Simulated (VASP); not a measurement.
# What goes wrong when the modes of Te2Pd (Merenskyite) are computed with a bad input, part 2 of 2

Some phonon runs on Te2Pd (Merenskyite) get a fault in the input on purpose. Which of them show, and how? The starting structure is a measured crystal structure from the Crystallography Open Database.

VASP 6.6.1.

Results so far: reference Eu 189.4 cm⁻¹; finite displacements, else as the reference Eu 189.4 cm⁻¹.

The database entry behind the starting cell has ideal inner coordinates that were not refined, so it need not match the best structure at ambient conditions.

## (4) Modes with low precision and real-space projectors

Level of this step: LDA; plane waves and PAW (Te, Pd) (VASP).

A slip made on purpose: low precision and real-space projectors. Against step 2 the input has PREC = Low, LREAL = Auto, IBRION = 6, NFREE = 2 and POTIM = 0.015 (also changed: NELM and NSW).

INCAR reads:

```
SYSTEM = Te2Pd
PREC = Low
ENCUT = 450
EDIFF = 1E-08
NELM = 60
ISMEAR = 1
SIGMA = 0.15
LREAL = Auto
ALGO = Normal
GGA = CA
NBANDS = 17
LORBIT = 11
LWAVE = .FALSE.
LCHARG = .FALSE.
KPAR = 4
IBRION = 6
NFREE = 2
POTIM = 0.015
NSW = 1
ISIF = 2
```

POSCAR reads:

```
Te2Pd
1.0
    4.0069624679      0.0000000000      0.0000000000
   -2.0034812340      3.4701312893      0.0000000000
    0.0000000000      0.0000000000      5.0550133126
Te Pd
2 1
Direct
    0.6666666667      0.3333333333      0.7328650856
    0.3333333333      0.6666666667      0.2671349144
    0.0000000000      0.0000000000      0.0000000000
```

KPOINTS reads:

```
Automatic mesh
0
Gamma
10 10 8
0 0 0
```

Potentials, in the order of the species: Te and Pd (LDA family, release 64).

On the command line:

```
mpirun -np 4 vasp_std
```

The log of the run:

```text
[banner, memory and clock lines left out]
running    4 mpi-ranks, on    1 nodes
[...]
|                                                                             |
|               ----> ADVICE to this user running VASP <----                  |
|                                                                             |
|     You have a (more or less) 'small supercell' and for smaller cells       |
|     it is recommended to use the reciprocal-space projection scheme!        |
|     The real-space optimization is not efficient for small cells and it     |
|     is also less accurate ...                                               |
|     Therefore, set LREAL=.FALSE. in the INCAR file.                         |
|                                                                             |

 LDA part: xc-table for (Slater(with rela. corr.)+CA(PZ))
 , standard interpolation
 POSCAR, INCAR and KPOINTS ok, starting setup
[...]
entering main loop
       N       E                     dE             d eps       ncg     rms          rms(c)
DAV:   1     0.988313989142E+02    0.98831E+02   -0.84740E+03  3196   0.976E+02
DAV:   2    -0.112719417219E+02   -0.11010E+03   -0.10709E+03  3950   0.201E+02
DAV:   3    -0.154005273500E+02   -0.41286E+01   -0.40931E+01  3844   0.403E+01
DAV:   4    -0.154580636607E+02   -0.57536E-01   -0.57510E-01  4300   0.509E+00
[...]
DAV:  13    -0.151731329427E+02    0.16298E-06   -0.36557E-06  3683   0.162E-02    0.870E-03
DAV:  14    -0.151731328624E+02    0.80307E-07   -0.58756E-07  3530   0.761E-03    0.253E-03
DAV:  15    -0.151731328657E+02   -0.33212E-08   -0.33860E-08  3688   0.150E-03
   1 F= -.15173133E+02 E0= -.15172491E+02  d E =-.192466E-02
[... from here on, the cycles between the ionic steps are left out ...]
   2 F= -.15186140E+02 E0= -.15185523E+02  d E =-.185152E-02
   3 F= -.15186141E+02 E0= -.15185523E+02  d E =-.185167E-02
   4 F= -.15187829E+02 E0= -.15187221E+02  d E =-.182364E-02
   5 F= -.15177705E+02 E0= -.15177013E+02  d E =-.207661E-02
   6 F= -.15172277E+02 E0= -.15171634E+02  d E =-.192825E-02
   7 F= -.15172277E+02 E0= -.15171634E+02  d E =-.192826E-02
   8 F= -.15172414E+02 E0= -.15171773E+02  d E =-.192343E-02
   9 F= -.15172414E+02 E0= -.15171773E+02  d E =-.192343E-02
 Finite differences progress:
  Degree of freedom:   4/  4
  Displacement:        2/  2
  Total:               8/  8
```

Wall time 1.9 min (4 MPI ranks of Intel Xeon Platinum 8488C (Sapphire Rapids), shared host); peak memory 1.9 GiB.

Parts of OUTCAR (step 4):

```text
  Total        0.7917747      0.7917747     -1.3747336     -0.0000000      0.0000000      0.0000000
  in kB       18.0479839     18.0479839    -31.3361498     -0.0000000      0.0000000      0.0000000
  external PRESSURE =       1.5866060 kB  Pullay stress =       0.0000000 kB

 POSITION                                       TOTAL-FORCE (eV/Angst)
 -----------------------------------------------------------------------------------
      2.00348      1.15671      3.70464        -0.000000      0.000000      0.468144
     -0.00000      2.31342      1.35037         0.000000      0.000000     -0.559277
      0.00000      0.00000     -0.01500        -0.000000      0.000000      0.091133
 -----------------------------------------------------------------------------------
    total drift:                               -0.000004      0.000003     -0.060240

  FREE ENERGIE OF THE ION-ELECTRON SYSTEM (eV)
  ---------------------------------------------------
  free  energy   TOTEN  =       -15.1724138685 eV

  energy  without entropy=      -15.1704904382  energy(sigma->0) =      -15.17177273

[... 2 parts as in an earlier step ...]

[... 1 further part left out ...]
[key lines of the parts left out:]
E-fermi :   8.6289
```

Three frequencies should lie near zero, those of the translations, and here fewer than three do (the smallest in size are 192.6, 209.7 and 209.7 cm⁻¹), so no mode of this run is used. As printed, the frequencies run from -477.6 to 209.7 cm⁻¹, imaginary ones as negative numbers.

## (5) Modes with perturbation theory asked for with a meta-GGA

A slip made on purpose: perturbation theory asked for with a meta-GGA. Against step 2 the input has METAGGA = R2SCAN, LASPH = .TRUE. and no GGA (also changed: NELM).

INCAR reads:

```
SYSTEM = Te2Pd
PREC = Accurate
ENCUT = 450
EDIFF = 1E-08
NELM = 60
ISMEAR = 1
SIGMA = 0.15
LREAL = .FALSE.
ALGO = Normal
NBANDS = 17
LORBIT = 11
LWAVE = .FALSE.
LCHARG = .FALSE.
KPAR = 4
IBRION = 8
ISIF = 2
METAGGA = R2SCAN
LASPH = .TRUE.
```

POSCAR is that of step 4.

KPOINTS is that of step 4.

On the command line:

```
mpirun -np 4 vasp_std
```

The log of the run:

```text
[banner, memory and clock lines left out]
running    4 mpi-ranks, on    1 nodes
[...]
|                                                                             |
|               ----> ADVICE to this user running VASP <----                  |
|                                                                             |
|     You enforced a specific xc type in the INCAR file but a different       |
|     [... a line on the potential file left out ...]
|     I HOPE YOU KNOW WHAT YOU ARE DOING!                                     |
|                                                                             |

 LDA part: xc-table for (None), standard interpolation
 POSCAR, INCAR and KPOINTS ok, starting setup
[...]
entering main loop
       N       E                     dE             d eps       ncg     rms          rms(c)
DAV:   1    -0.108210120824E+04   -0.10821E+04   -0.87331E+03  3196   0.101E+03
DAV:   2    -0.119572176956E+04   -0.11362E+03   -0.11056E+03  3996   0.207E+02
[...]
1 F= -.11950578E+04 E0= -.11950570E+04  d E =-.258848E-02
|                                                                             |
|     EEEEEEE  RRRRRR   RRRRRR   OOOOOOO  RRRRRR      ###     ###     ###     |
|     E        R     R  R     R  O     O  R     R     ###     ###     ###     |
|     E        R     R  R     R  O     O  R     R     ###     ###     ###     |
|     EEEEE    RRRRRR   RRRRRR   O     O  RRRRRR       #       #       #      |
|     E        R   R    R   R    O     O  R   R                               |
|     E        R    R   R    R   O     O  R    R      ###     ###     ###     |
|     EEEEEEE  R     R  R     R  OOOOOOO  R     R     ###     ###     ###     |
|                                                                             |
|     You have switched on METAGGA and linear-response routines. This         |
|     combination is currently not supported. If you have selected            |
|     LEPSILON=.TRUE., you can try using LCALCEPS=.TRUE. instead. In all      |
|     other cases, VASP will stop. SOOO sorry...                              |
|                                                                             |
|       ---->  I REFUSE TO CONTINUE WITH THIS SICK JOB ... BYE!!! <----       |
|                                                                             |

1
1
1
1
```

The job ended after 96 s (4 MPI ranks).

VASP stopped with this message: “You have switched on METAGGA and linear-response routines. This combination is currently not supported. If you have selected LEPSILON=.TRUE., you can try using LCALCEPS=.TRUE. instead”.

## (6) Modes with a cutoff far too low

A slip made on purpose: a cutoff far too low. Against step 2 the input has ENCUT = 140 (also changed: NELM).

INCAR reads:

```
SYSTEM = Te2Pd
PREC = Accurate
ENCUT = 140
EDIFF = 1E-08
NELM = 60
ISMEAR = 1
SIGMA = 0.15
LREAL = .FALSE.
ALGO = Normal
GGA = CA
NBANDS = 17
LORBIT = 11
LWAVE = .FALSE.
LCHARG = .FALSE.
KPAR = 4
IBRION = 8
ISIF = 2
```

POSCAR is that of step 5.

KPOINTS is that of step 5.

On the command line:

```
mpirun -np 4 vasp_std
```

The log of the run:

```text
[... set-up lines as in an earlier step ...]
 entering main loop
       N       E                     dE             d eps       ncg     rms          rms(c)
DAV:   1     0.223373268537E+02    0.22337E+02   -0.43804E+03  3900   0.361E+02
DAV:   2    -0.151279523304E+02   -0.37465E+02   -0.36475E+02  4225   0.982E+01
DAV:   3    -0.159560931013E+02   -0.82814E+00   -0.82372E+00  3625   0.144E+01
DAV:   4    -0.159610951583E+02   -0.50021E-02   -0.50010E-02  4171   0.118E+00
[...]
DAV:  16    -0.127893490408E+02    0.14425E-07   -0.21475E-08  2939   0.125E-03    0.679E-04
DAV:  17    -0.127893490232E+02    0.17623E-07   -0.49291E-09  1750   0.628E-04    0.366E-04
DAV:  18    -0.127893490227E+02    0.47021E-09   -0.51952E-10  1706   0.130E-04
   1 F= -.12789349E+02 E0= -.12788585E+02  d E =-.229327E-02
 Linear response reoptimize wavefunctions to high precision
DAV:   1    -0.127893490224E+02    0.29877E-09   -0.41016E-11  1734   0.368E-05
DAV:   2    -0.127893490224E+02   -0.59117E-11   -0.67854E-12  1702   0.126E-05
 Linear response DOF=           4
 Linear response progress:
[...]
RMM:  11    -0.327365330897E+00    0.11795E-06   -0.67979E-09 13664   0.681E-05    0.540E-06
RMM:  12    -0.327365274388E+00    0.56509E-07   -0.50071E-09 14076   0.463E-05    0.234E-06
RMM:  13    -0.327365276439E+00   -0.20509E-08   -0.76071E-09 12116   0.416E-05    0.215E-06
 first order change of Fermi-energy  -0.39248E-04
 force on displaced ion       3 direction 1 :  -9.547   0.000   0.000
 Linear response progress:
  Degree of freedom:   4/  4
       N       E                     dE             d eps       ncg     rms          rms(c)
RMM:   1    -0.339801192432E+00   -0.33980E+00   -0.16473E-01  5487   0.232E+00
RMM:   2    -0.335980165335E+00    0.38210E-02   -0.23566E-03  4834   0.252E-01    0.507E-01
RMM:   3    -0.334898289933E+00    0.10819E-02   -0.20230E-03  5103   0.233E-01    0.278E-01
RMM:   4    -0.335878373960E+00   -0.98008E-03   -0.16806E-03  4992   0.218E-01    0.730E-02
[...]
RMM:  11    -0.336213450181E+00    0.10401E-06   -0.31188E-09  5746   0.397E-05    0.136E-05
RMM:  12    -0.336213496027E+00   -0.45846E-07   -0.29057E-09  5307   0.351E-05    0.228E-06
RMM:  13    -0.336213503055E+00   -0.70276E-08   -0.37305E-10  4199   0.320E-05    0.449E-07
 first order change of Fermi-energy  -0.10609E-03
 force on displaced ion       3 direction 3 :  -0.000  -0.000  -8.145
 Linear response finished
```

Elapsed: 28 s, on 4 MPI ranks; peak memory 0.97 GiB; 1.8 min of CPU time.

Parts of OUTCAR (step 6):

```text
  Total      -47.7748501    -47.7748501    -48.6750194      0.0000000      0.0000000     -0.0000000
  in kB    -1088.9963674  -1088.9963674  -1109.5151350      0.0000000      0.0000000     -0.0000000
  external PRESSURE =   -1095.8359566 kB  Pullay stress =       0.0000000 kB

 POSITION                                       TOTAL-FORCE (eV/Angst)
 -----------------------------------------------------------------------------------
      2.00348      1.15671      3.70464        -0.000000      0.000000      0.181408
     -0.00000      2.31342      1.35037         0.000000      0.000000     -0.181408
      0.00000      0.00000      0.00000        -0.000000      0.000000      0.000000
 -----------------------------------------------------------------------------------
    total drift:                                0.000000      0.000000      0.000000

[... 1 part as in an earlier step ...]

[... 1 further part left out ...]
```

With a cutoff far too low the modes are Eu 185.7, A2u 172.0, A1g 129.0, Eg 45.6 cm⁻¹; the largest shift is -25.1 cm⁻¹, in Eg, from the reference.

## (7) Modes with a structure that was not relaxed

A slip made on purpose: a structure that was not relaxed. Against step 2 the input has another starting structure (also changed: NELM).

INCAR: that of step 6 with these lines changed.

```diff
@@ -2,3 +2,3 @@
 PREC = Accurate
-ENCUT = 140
+ENCUT = 450
 EDIFF = 1E-08
```

POSCAR reads:

```
Te2Pd
1.0
    4.0365000000      0.0000000000      0.0000000000
   -2.0182500000      3.4957115424      0.0000000000
    0.0000000000      0.0000000000      5.1262000000
Te Pd
2 1
Direct
    0.6666666667      0.3333333333      0.7500000000
    0.3333333333      0.6666666667      0.2500000000
    0.0000000000      0.0000000000      0.0000000000
```

KPOINTS is that of step 6.

On the command line:

```
mpirun -np 4 vasp_std
```

The log of the run:

```text
[... set-up lines as in an earlier step ...]
 entering main loop
       N       E                     dE             d eps       ncg     rms          rms(c)
DAV:   1     0.972869772441E+02    0.97287E+02   -0.84684E+03  3196   0.975E+02
DAV:   2    -0.114431421252E+02   -0.10873E+03   -0.10608E+03  3965   0.198E+02
DAV:   3    -0.154557315771E+02   -0.40126E+01   -0.39777E+01  3821   0.398E+01
DAV:   4    -0.155142338085E+02   -0.58502E-01   -0.58490E-01  4401   0.506E+00
[...]
DAV:  13    -0.152051860102E+02    0.10595E-06   -0.30950E-06  3535   0.156E-02    0.881E-03
DAV:  14    -0.152051859368E+02    0.73400E-07   -0.48426E-07  3517   0.707E-03    0.313E-03
DAV:  15    -0.152051859405E+02   -0.36473E-08   -0.36966E-08  3557   0.163E-03
   1 F= -.15205186E+02 E0= -.15205497E+02  d E =0.932750E-03
 Linear response reoptimize wavefunctions to high precision
DAV:   1    -0.152051859386E+02    0.18968E-08   -0.33708E-09  2658   0.571E-04
DAV:   2    -0.152051859386E+02   -0.17735E-10   -0.32264E-10  1745   0.124E-04
 Linear response DOF=           4
 Linear response progress:
[...]
RMM:  13    -0.256994527420E+00   -0.24358E-07   -0.11357E-08 13770   0.304E-05    0.600E-07
RMM:  14    -0.256994540127E+00   -0.12707E-07   -0.10338E-09 12333   0.248E-05    0.359E-07
RMM:  15    -0.256994530732E+00    0.93948E-08   -0.13346E-09  8345   0.237E-05    0.882E-08
 first order change of Fermi-energy  -0.46438E-04
 force on displaced ion       3 direction 1 : -10.880   0.000   0.000
 Linear response progress:
  Degree of freedom:   4/  4
       N       E                     dE             d eps       ncg     rms          rms(c)
RMM:   1    -0.269110516521E+00   -0.26911E+00   -0.27411E-01  5452   0.339E+00
RMM:   2    -0.264513421231E+00    0.45971E-02   -0.65819E-03  4805   0.527E-01    0.160E-01
RMM:   3    -0.264595743396E+00   -0.82322E-04   -0.24135E-04  5157   0.108E-01    0.910E-02
RMM:   4    -0.265006511269E+00   -0.41077E-03   -0.39553E-04  5249   0.108E-01    0.173E-02
[...]
RMM:  10    -0.264934764496E+00   -0.32641E-06    0.64644E-08  5531   0.264E-04    0.341E-05
RMM:  11    -0.264934586743E+00    0.17775E-06    0.42039E-08  5703   0.580E-05    0.158E-05
RMM:  12    -0.264934585138E+00    0.16046E-08    0.56073E-09  5728   0.417E-05    0.605E-06
 first order change of Fermi-energy  -0.29939E-03
 force on displaced ion       3 direction 3 :   0.000  -0.000  -9.003
 Linear response finished
```

It took 2.9 min on 4 MPI ranks; peak memory 3.4 GiB.

Parts of OUTCAR (step 7):

```text
  Total        0.1718429      0.1718429      0.2568989      0.0000000      0.0000000      0.0000000
  in kB        3.8063265      3.8063265      5.6903215      0.0000000      0.0000000      0.0000000
  external PRESSURE =       4.4343248 kB  Pullay stress =       0.0000000 kB

 POSITION                                       TOTAL-FORCE (eV/Angst)
 -----------------------------------------------------------------------------------
      2.01825      1.16524      3.84465         0.000000      0.000000     -0.584095
     -0.00000      2.33047      1.28155        -0.000000      0.000000      0.584095
      0.00000      0.00000      0.00000         0.000000      0.000000      0.000000
 -----------------------------------------------------------------------------------
    total drift:                               -0.000000     -0.000000     -0.000000

[... 1 part as in an earlier step ...]

[... 1 further part left out ...]
```

With a structure that was not relaxed the modes are Eu 198.5, A2u 180.6, A1g 145.9, Eg 102.4 cm⁻¹; the largest shift is +31.7 cm⁻¹, in Eg, from the reference.

## (8) The runs compared

```
                                          run                 ended     Eu    A2u    A1g     Eg  imaginary modes, each partner counted                method  core minutes
                                    reference             converged  189.4  176.1  140.0   70.7                                      0   perturbation theory          10.0
  finite displacements, else as the reference             converged  189.4  176.1  139.9   70.9                                      0  finite displacements          10.6
      low precision and real-space projectors  finished, not usable      -      -      -      -                                      -  finite displacements           7.6
perturbation theory asked for with a meta-GGA       stopped by VASP      -      -      -      -                                      -   perturbation theory           6.4
                         a cutoff far too low             converged  185.7  172.0  129.0   45.6                                      0   perturbation theory          1.87
             a structure that was not relaxed             converged  198.5  180.6  145.9  102.4                                      0   perturbation theory          11.7
```

Modes are in cm⁻¹, degenerate ones as one, matched between runs by symmetry and order. A number in brackets counts the listed modes of one symmetry from the lowest. The symmetry labels come from an automatic analysis and can be wrong where levels nearly coincide. Core minutes are wall time times ranks of the run shown, on a shared host.

## (9) What came out

```yaml
eu_reference: 189.4 cm⁻¹
eg_reference: 70.7 cm⁻¹
eu_finite_displacements_else_as_the_reference: 189.4 cm⁻¹
eg_finite_displacements_else_as_the_reference: 70.9 cm⁻¹
eu_a_cutoff_far_too_low: 185.7 cm⁻¹
eg_a_cutoff_far_too_low: 45.6 cm⁻¹
eu_a_structure_that_was_not_relaxed: 198.5 cm⁻¹
eg_a_structure_that_was_not_relaxed: 102.4 cm⁻¹
run_with_low_precision_and_real_space_projectors: finished, not usable
run_with_perturbation_theory_asked_for_with_a_meta_gga: stopped by VASP
```

VASP stopped by itself in the run with perturbation theory asked for with a meta-GGA. Finished, but so rough that the translations don't all come out near zero: low precision and real-space projectors. Finished, but with signs in the output that stand out against the reference: a cutoff far too low, with modes off by up to -25 cm⁻¹, in Eg (signs: a pressure of -109.6 GPa on the undisplaced cell and forces of up to 0.18 eV/Å on the undisplaced atoms); a structure that was not relaxed, with modes off by up to +32 cm⁻¹, in Eg (signs: a pressure of 0.4 GPa on the undisplaced cell and forces of up to 0.58 eV/Å on the undisplaced atoms). Runs with finite displacements are held against the sound run of that kind. Further runs on this material are not shown.

## Rerun: too coarse a k mesh for the modes

The input and log of the run discussed here aren't shown above.

The reference modes, of the phonon run of Te2Pd at LDA with ENCUT = 450, a volume of 23.43 Å³ an atom, a 10×10×8 mesh, SIGMA = 0.15 and PREC = Accurate, come from a 10×10×8 mesh. Force constants can need a much denser mesh than the energy does, above all for a soft mode, which is a small difference of large terms, or where a displacement moves states near the Fermi level. VASP doesn't warn of that.

Below, "first run" is the phonon run of Te2Pd at LDA with ENCUT = 450, a volume of 23.43 Å³ an atom, a 10×10×8 mesh, SIGMA = 0.15 and PREC = Accurate, whose input and log are not printed here. The reruns have denser meshes. Changes from the first run's INCAR to the rerun's:

```diff
-KPAR = 4
```

The rerun's KPOINTS:

```
Automatic mesh
0
Gamma
26 26 18
0 0 0
```

KPAR sets how the ranks divide the work, and VASP may round the number of bands up to suit it. The runs side by side (optical modes are numbered from each first run's own lowest and followed by their patterns; imaginary ones are negative):

| run | k mesh | optical mode 1 (cm⁻¹) | optical mode 3 (cm⁻¹) | optical mode 4 (cm⁻¹) | wall time |
| --- | --- | --- | --- | --- | --- |
| first run | 10×10×8 | 70.7 | 140.0 | 176.1 | 2.5 min on 4 ranks |
| the same again | 10×10×8 | 70.7 | 140.0 | 176.1 | 3.3 min on 4 ranks |
| test | 14×14×10 | 76.7 | 138.0 | 175.8 | 8.1 min on 4 ranks |
| test | 18×18×12 | 83.1 | 139.7 | 176.2 | 19 min on 4 ranks |
| test | 22×22×14 | 84.1 | 139.6 | 175.9 | 22 min on 8 ranks |
| rerun | 26×26×18 | 83.1 | 139.0 | 175.9 | 50 min on 4 ranks |

The last three rows agree within 1.1 cm⁻¹, though the series still drifts, so more may remain. The first run was on 4 MPI ranks of Intel Xeon Platinum 8488C (Sapphire Rapids), shared host. The later ones used another build of VASP 6.6.1, on AMD EPYC (Zen 3 and Zen 4) in virtual machines on shared hosts, so their times compare only roughly.

Optical mode 1 goes from 70.7 to 83.1 cm⁻¹ (+17.6 %). The rerun replaces the reference's values. Runs above that weren't repeated still carry their own mesh's error, and shouldn't be taken as converged.

[Lines on the potential files, build, host, timing and source positions are cut from VASP's logs without a mark.]

[Logs are printed without paths, hosts, clocks, repeated set-up lines and the standing remarks that a program may print on its own settings, such as how far it seeks lower states.]

[Hosts, paths, dates, database ids (printed as entryN), source tags and the programs' standing remarks are cut or masked in the printed files.]
